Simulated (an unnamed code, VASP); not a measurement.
# Fe (100) in two plane-wave programs

Aim: how closely do two programs agree when they are given the same cell, functional and k mesh? Valence electrons are named where the data sets of a main pair hold unlike numbers.

Method: plane waves, with VASP 6.6.1 beside it; LDA, in the unnamed code.

**1. Set-up**

The cell holds 7 atoms: 7 Fe. Its edges and angles: a = 2.870 Å, b = 2.870 Å, c = 26.610 Å, α = 90.0°, β = 90.0°, γ = 90.0°. Vacuum lies along c.

As a file:

```cif
data_structure
_symmetry_space_group_name_H-M 'P 1'
_symmetry_Int_Tables_number 1
_cell_length_a 2.8700
_cell_length_b 2.8700
_cell_length_c 26.6100
_cell_angle_alpha 90.000
_cell_angle_beta 90.000
_cell_angle_gamma 90.000
_cell_volume 219.18
loop_
_atom_site_label
_atom_site_type_symbol
_atom_site_fract_x
_atom_site_fract_y
_atom_site_fract_z
_atom_site_occupancy
Fe1 Fe 0.00000 0.00000 0.33822 1
Fe2 Fe 0.50000 0.50000 0.39215 1
Fe3 Fe 0.00000 0.00000 0.44607 1
Fe4 Fe 0.50000 0.50000 0.50000 1
Fe5 Fe 0.00000 0.00000 0.55393 1
Fe6 Fe 0.50000 0.50000 0.60785 1
Fe7 Fe 0.00000 0.00000 0.66178 1
```

**2. VASP: band structure, LDA**

With cell and atoms fixed, the geometry can't cause a difference; cores, projectors, grids and the points listed under the comparison can.

Lines of VASP's logs that name or quote its potential files are left out.

INCAR reads:

```
SYSTEM = Fe
PREC = Normal
ENCUT = 300
EDIFF = 1E-06
NELM = 120
ISMEAR = -1
SIGMA = 0.1
LREAL = .FALSE.
ALGO = Fast
GGA = CA
NBANDS = 62
ISPIN = 2
MAGMOM = 3 3 3 3 3 3 3
LASPH = .TRUE.
LMAXMIX = 4
LORBIT = 11
LWAVE = .FALSE.
LCHARG = .TRUE.
IDIPOL = 3
LDIPOL = .TRUE.
DIPOL = 0.5 0.5 0.5
LVHAR = .TRUE.
LVACPOTAV = .TRUE.
LELF = .TRUE.
NEDOS = 1500
```

POSCAR reads:

```
Fe
1.0
    2.8700000000      0.0000000000      0.0000000000
    0.0000000000      2.8700000000      0.0000000000
    0.0000000000      0.0000000000     26.6100000000
Fe
7
Direct
    0.0000000000      0.0000000000      0.3382187148
    0.5000000000      0.5000000000      0.3921458098
    0.0000000000      0.0000000000      0.4460729049
    0.5000000000      0.5000000000      0.5000000000
    0.0000000000      0.0000000000      0.5539270951
    0.5000000000      0.5000000000      0.6078541902
    0.0000000000      0.0000000000      0.6617812852
```

KPOINTS reads:

```
Automatic mesh
0
Gamma
14 14 1
0 0 0
```

KPOINTS_OPT reads:

```
Line mode
14
Line-mode
Reciprocal
  0.50000000   0.50000000   0.00000000 M
  0.00000000   0.00000000   0.00000000 GAMMA

  0.00000000   0.00000000   0.00000000 GAMMA
  0.00000000   0.50000000   0.00000000 X

  0.00000000   0.50000000   0.00000000 X
  0.50000000   0.50000000   0.00000000 M
```

The projector-augmented-wave data sets are Fe (LDA family, release 64).

Started as:

```sh
> mpirun -np 2 vasp_std
```

Numbers of over 12 decimals in the logs are rounded to 6 here.

The program printed:

```text
[banner, memory and clock lines left out]
running    2 mpi-ranks, on    1 nodes
 distrk:  each k-point on    2 cores,    1 groups
 distr:  one band on    1 cores,    2 groups

 POSCAR found type information on POSCAR Fe
 POSCAR found :  1 types and       7 ions
 LDA part: xc-table for (Slater(with rela. corr.)+CA(PZ))
 , standard interpolation
 POSCAR, INCAR and KPOINTS ok, starting setup
 FFT: planning ... GRIDC
 FFT: planning ... GRID_SOFT
 FFT: planning ... GRID
 WAVECAR not read
 entering main loop
       N       E                     dE             d eps       ncg     rms          rms(c)
DAV:   1     0.361177700257E+03    0.36118E+03   -0.16171E+04  8976   0.603E+02
DAV:   2    -0.413334143210E+02   -0.40251E+03   -0.35894E+03  9078   0.197E+02
DAV:   3    -0.680918217985E+02   -0.26758E+02   -0.25019E+02 10112   0.710E+01
DAV:   4    -0.685864809123E+02   -0.49466E+00   -0.49366E+00 10146   0.117E+01
DAV:   5    -0.685926210358E+02   -0.61401E-02   -0.61400E-02 10540   0.108E+00    0.292E+01
RMM:   6    -0.104125219592E+03   -0.35533E+02   -0.63933E+01 10887   0.451E+01    0.774E+01
RMM:   7    -0.675876088786E+02    0.36538E+02   -0.13264E+01 10110   0.215E+01    0.438E+01
RMM:   8    -0.686306950385E+02   -0.10431E+01   -0.11819E+01  9993   0.200E+01    0.442E+01
RMM:   9    -0.593136901754E+02    0.93170E+01   -0.32114E+00  9789   0.118E+01    0.184E+01
RMM:  10    -0.659329557732E+02   -0.66193E+01   -0.35778E+00 10078   0.999E+00    0.402E+01
RMM:  11    -0.596721967688E+02    0.62608E+01   -0.23763E+00 10122   0.954E+00    0.879E+00
RMM:  12    -0.601462737424E+02   -0.47408E+00   -0.40204E-01 10120   0.339E+00    0.915E+00
RMM:  13    -0.603848699438E+02   -0.23860E+00   -0.22586E-01 10348   0.239E+00    0.855E+00
RMM:  14    -0.603660783203E+02    0.18792E-01   -0.12301E-01  9906   0.164E+00    0.520E+00
[...]
RMM:  27    -0.604919991527E+02   -0.33151E-03   -0.27562E-05 11436   0.179E-02    0.977E-02
RMM:  28    -0.604926808333E+02   -0.68168E-03   -0.65329E-05 12129   0.254E-02    0.524E-02
RMM:  29    -0.604929885111E+02   -0.30768E-03   -0.26767E-05 11819   0.148E-02    0.111E-01
RMM:  30    -0.604930358303E+02   -0.47319E-04   -0.36618E-06 10771   0.113E-02    0.747E-02
RMM:  31    -0.604930630111E+02   -0.27181E-04   -0.11373E-06  9094   0.500E-03    0.540E-02
RMM:  32    -0.604930776405E+02   -0.14629E-04   -0.11562E-06  9263   0.389E-03    0.314E-02
RMM:  33    -0.604930945791E+02   -0.16939E-04   -0.13086E-06  9539   0.446E-03    0.147E-02
RMM:  34    -0.604931036758E+02   -0.90967E-05   -0.71158E-07  9063   0.295E-03    0.389E-03
WARNING in EDDRMM: call to ZHEGV failed, returncode =   6  3     31
RMM:  35    -0.604931057586E+02   -0.20829E-05   -0.10014E-07  8348   0.165E-03    0.204E-03
RMM:  36    -0.604931069452E+02   -0.11866E-05   -0.18499E-08  7201   0.795E-04    0.167E-03
RMM:  37    -0.604931088710E+02   -0.19258E-05   -0.32695E-08  8193   0.831E-04    0.289E-03
RMM:  38    -0.604931099969E+02   -0.11258E-05   -0.12200E-08  7527   0.659E-04    0.279E-03
RMM:  39    -0.604931103677E+02   -0.37078E-06   -0.30238E-09  5587   0.440E-04
|                                                                             |
|           W    W    AA    RRRRR   N    N  II  N    N   GGGG   !!!           |
|           W    W   A  A   R    R  NN   N  II  NN   N  G    G  !!!           |
|           W    W  A    A  R    R  N N  N  II  N N  N  G       !!!           |
|           W WW W  AAAAAA  RRRRR   N  N N  II  N  N N  G  GGG   !            |
|           WW  WW  A    A  R   R   N   NN  II  N   NN  G    G                |
|           W    W  A    A  R    R  N    N  II  N    N   GGGG   !!!           |
|                                                                             |
|     Did not find any points to average over, which means that no vacuum     |
|     field-free region was found. Please increase the size of  your cell     |
|     in the dimension of the dipole correction to obtain accurate            |
|     workfunction values.                                                    |
|                                                                             |

   1 F= -.60493110E+02 E0= -.60344107E+02  d E =-.298006E+00  mag=    17.1756
 Start KPOINTS_OPT (optional k-point list driver)
k-point batch [1-36\42]
       N       E                     dE             ncg
DAV:   1     0.910857140242E+04   -0.27134E+05     8944
DAV:   2    -0.420875404104E+04   -0.13317E+05     9082
DAV:   3    -0.499986430462E+04   -0.79111E+03    10124
DAV:   4    -0.501446899459E+04   -0.14605E+02    10002
DAV:   5    -0.501464058795E+04   -0.17159E+00    10174
DAV:   6    -0.501464534573E+04   -0.47578E-02    10170
DAV:   7    -0.501464552277E+04   -0.17704E-03    10128
DAV:   8    -0.501464552900E+04   -0.62244E-05     8666
DAV:   9    -0.501464552938E+04   -0.38055E-06     5932
k-point batch [37-42\42]
       N       E                     dE             ncg
DAV:   1     0.268426334399E+05   -0.10195E+05     1488
DAV:   2     0.244917702146E+05   -0.23509E+04     1488
DAV:   3     0.243597049661E+05   -0.13207E+03     1714
DAV:   4     0.243571652016E+05   -0.25398E+01     1752
DAV:   5     0.243571347381E+05   -0.30463E-01     1732
DAV:   6     0.243571338241E+05   -0.91401E-03     1768
DAV:   7     0.243571337906E+05   -0.33537E-04     1754
DAV:   8     0.243571337893E+05   -0.12708E-05     1640
DAV:   9     0.243571337892E+05   -0.57189E-07     1130
```

Parts of OUTCAR (step 2):

```text
ion  position               nearest neighbor table
   1  0.000  0.000  0.338-   2 2.49   2 2.49   2 2.49   2 2.49   3 2.87
   2  0.500  0.500  0.392-   1 2.49   1 2.49   1 2.49   1 2.49   3 2.49   3 2.49   3 2.49   3 2.49
                             4 2.87
   3  0.000  0.000  0.446-   2 2.49   4 2.49   2 2.49   4 2.49   2 2.49   4 2.49   2 2.49   4 2.49
                             1 2.87   5 2.87
   4  0.500  0.500  0.500-   3 2.49   5 2.49   3 2.49   5 2.49   3 2.49   5 2.49   3 2.49   5 2.49
                             2 2.87   6 2.87
   5  0.000  0.000  0.554-   4 2.49   6 2.49   4 2.49   6 2.49   4 2.49   6 2.49   4 2.49   6 2.49
                             7 2.87   3 2.87
   6  0.500  0.500  0.608-   7 2.49   7 2.49   7 2.49   7 2.49   5 2.49   5 2.49   5 2.49   5 2.49
                             4 2.87
   7  0.000  0.000  0.662-   6 2.49   6 2.49   6 2.49   6 2.49   5 2.87

  LATTYP: Found a simple tetragonal cell.
 ALAT       =     2.8700000000
 C/A-ratio  =     9.2717770035

 Subroutine GETGRP returns: Found 16 space group operations
 (whereof 16 operations were pure point group operations)

The static configuration has the point symmetry D_4h.

 Found     36 irreducible k-points:

   k-points           NKPTS =     36   k-points in BZ     NKDIM =     36   number of bands    NBANDS=     62

   dimension x,y,z NGX =    12 NGY =   12 NGZ =  120
   dimension x,y,z NGXF=    24 NGYF=   24 NGZF=  240

   ENCUT  =  300.0 eV  22.05 Ry    4.70 a.u.   4.05  4.05 37.58*2*pi/ulx,y,z

   NELECT =      56.0000    total number of electrons

 k-points in reciprocal lattice and weights: Automatic mesh
   0.00000000  0.00000000  0.00000000       0.005
   0.07142857  0.00000000  0.00000000       0.020
   0.14285714  0.00000000  0.00000000       0.020
   0.21428571  0.00000000  0.00000000       0.020
   0.28571429  0.00000000  0.00000000       0.020
   0.35714286  0.00000000  0.00000000       0.020
   0.42857143  0.00000000  0.00000000       0.020
   0.50000000  0.00000000  0.00000000       0.010
   0.07142857  0.07142857  0.00000000       0.020
[...]
0.50000000  0.42857143  0.00000000       0.020
   0.50000000  0.50000000  0.00000000       0.005

 dipolmoment           0.000000      0.000000     -0.000000 electrons x Angstroem

 average (electrostatic) potential at core
       1 -50.2948       2 -50.0167       3 -50.0847       4 -50.0393       5 -50.0847
       6 -50.0167       7 -50.2948

 E-fermi :  -0.5311

 spin component 1
 k-point     1 :       0.0000    0.0000    0.0000
  band No.  band energies     occupation
    ...
     35      -1.0724      0.99556
     36      -0.8702      0.96744
     37      -0.6732      0.80557
     38      -0.6732      0.80557
     39      -0.5454      0.53568
     40      -0.2202      0.04277
     41       1.2074      0.00000
     42       2.8712      0.00000
     43       3.7533      0.00000
     44       3.8292      0.00000
    ...

 k-point     2 :       0.0714    0.0000    0.0000
  band No.  band energies     occupation
    ...
     35      -1.0743      0.99564
     36      -0.9413      0.98374
     37      -0.7569      0.90537
     38      -0.6013      0.66876
     39      -0.5675      0.59009
     40      -0.1687      0.02600
     41       1.3060      0.00000
     42       2.9745      0.00000
     43       3.8484      0.00000
     44       3.9274      0.00000
    ...

 k-point     3 :       0.1429    0.0000    0.0000
  band No.  band energies     occupation
    ...
     34      -1.0924      0.99636
     35      -0.9843      0.98936
     36      -0.9764      0.98849
     37      -0.9628      0.98684
     38      -0.5669      0.58869
     39      -0.5159      0.46219
     40      -0.0076      0.00530
     41       1.5786      0.00000
     42       3.2608      0.00000
     43       4.1272      0.00000
    ...

 k-point     4 :       0.2143    0.0000    0.0000
  band No.  band energies     occupation
    ...
     33      -1.3693      0.99977
     34      -1.2847      0.99947
     35      -1.0498      0.99444
     36      -0.9856      0.98950
     37      -0.8602      0.96413
     38      -0.4879      0.39370
     39      -0.4677      0.34671
     40       0.2675      0.00034
     41       1.9645      0.00000
     42       3.6585      0.00000
    ...

 k-point     5 :       0.2857    0.0000    0.0000
  band No.  band energies     occupation
    ...
     33      -1.4032      0.99984
     34      -1.2661      0.99936
     35      -0.9238      0.98069
     36      -0.9201      0.97998
     37      -0.7683      0.91473
     38      -0.4330      0.27270
     39      -0.4062      0.22289
     40       0.6268      0.00001
     41       2.3386      0.00000
     42       3.4184      0.00000
    ...

 k-point     6 :       0.3571    0.0000    0.0000
  band No.  band energies     occupation
    ...
     33      -1.3237      0.99964
     34      -1.1050      0.99679
     35      -0.8221      0.94834
     36      -0.7570      0.90543
     37      -0.6719      0.80349
     38      -0.3827      0.18484
     39      -0.3572      0.14947
     40       0.9490      0.00000
     41       1.9119      0.00000
     42       2.1190      0.00000
    ...

  Total      -13.5317533    -13.5317533    -10.3612277      0.0000000     -0.0000000      0.0000000
  in kB      -98.9135947    -98.9135947    -75.7378779      0.0000000     -0.0000000      0.0000000
  external PRESSURE =     -91.1883558 kB  Pullay stress =       0.0000000 kB

  energy-cutoff  :      300.00
  volume of cell :      219.18
      direct lattice vectors                 reciprocal lattice vectors
     2.870000000  0.000000000  0.000000000     0.348432056  0.000000000  0.000000000
     0.000000000  2.870000000  0.000000000     0.000000000  0.348432056  0.000000000
     0.000000000  0.000000000 26.610000000     0.000000000  0.000000000  0.037579857

 POSITION                                       TOTAL-FORCE (eV/Angst)
 -----------------------------------------------------------------------------------
      0.00000      0.00000      9.00000         0.000000      0.000000      1.276933
      1.43500      1.43500     10.43500        -0.000000     -0.000000     -0.213568
      0.00000      0.00000     11.87000        -0.000000     -0.000000      0.146646
      1.43500      1.43500     13.30500        -0.000000     -0.000000      0.000000
      0.00000      0.00000     14.74000         0.000000     -0.000000     -0.146646
      1.43500      1.43500     16.17500         0.000000     -0.000000      0.213568
      0.00000      0.00000     17.61000        -0.000000      0.000000     -1.276933
 -----------------------------------------------------------------------------------
    total drift:                                0.000000      0.000000     -0.000000

  FREE ENERGIE OF THE ION-ELECTRON SYSTEM (eV)
  ---------------------------------------------------
  free  energy   TOTEN  =       -60.4931103677 eV

  energy  without entropy=      -60.1951040040  energy(sigma->0) =      -60.34410719

 vacuum level on the upper side and lower side of the slab         3.742         3.742

 total charge
# of ion       s       p       d       tot
------------------------------------------
    1        0.443   0.305   6.144   6.893
    2        0.469   0.487   6.242   7.198
    3        0.474   0.499   6.217   7.191
    4        0.470   0.501   6.226   7.197
    5        0.474   0.499   6.217   7.191
    6        0.469   0.487   6.242   7.198
    7        0.443   0.305   6.144   6.893
--------------------------------------------------
tot          3.243   3.084  43.433  49.760

 magnetization (x)
# of ion       s       p       d       tot
------------------------------------------
    1        0.007   0.008   2.853   2.867
    2       -0.015  -0.032   2.261   2.213
    3       -0.008  -0.035   2.295   2.251
    4       -0.013  -0.037   2.173   2.123
    5       -0.008  -0.035   2.295   2.251
    6       -0.015  -0.032   2.261   2.213
    7        0.007   0.008   2.853   2.867
--------------------------------------------------
tot         -0.046  -0.156  16.989  16.786

[... 6 further parts left out ...]
```

The magnetic state follows from one typed start and may not be the lowest. With spin, VASP writes an ELF for each channel.

(Continued in part 2 of 2.)

[Lines on the potential files, build, host, timing and source positions are cut from VASP's logs without a mark.]

[Logs are printed without paths, hosts, clocks, repeated set-up lines and the standing remarks that a program may print on its own settings, such as how far it seeks lower states.]

[Hosts, paths, dates, database ids (printed as entryN), source tags and the programs' standing remarks are cut or masked in the printed files.]

[VASP runs that did not converge can be left out without a line of their own.]
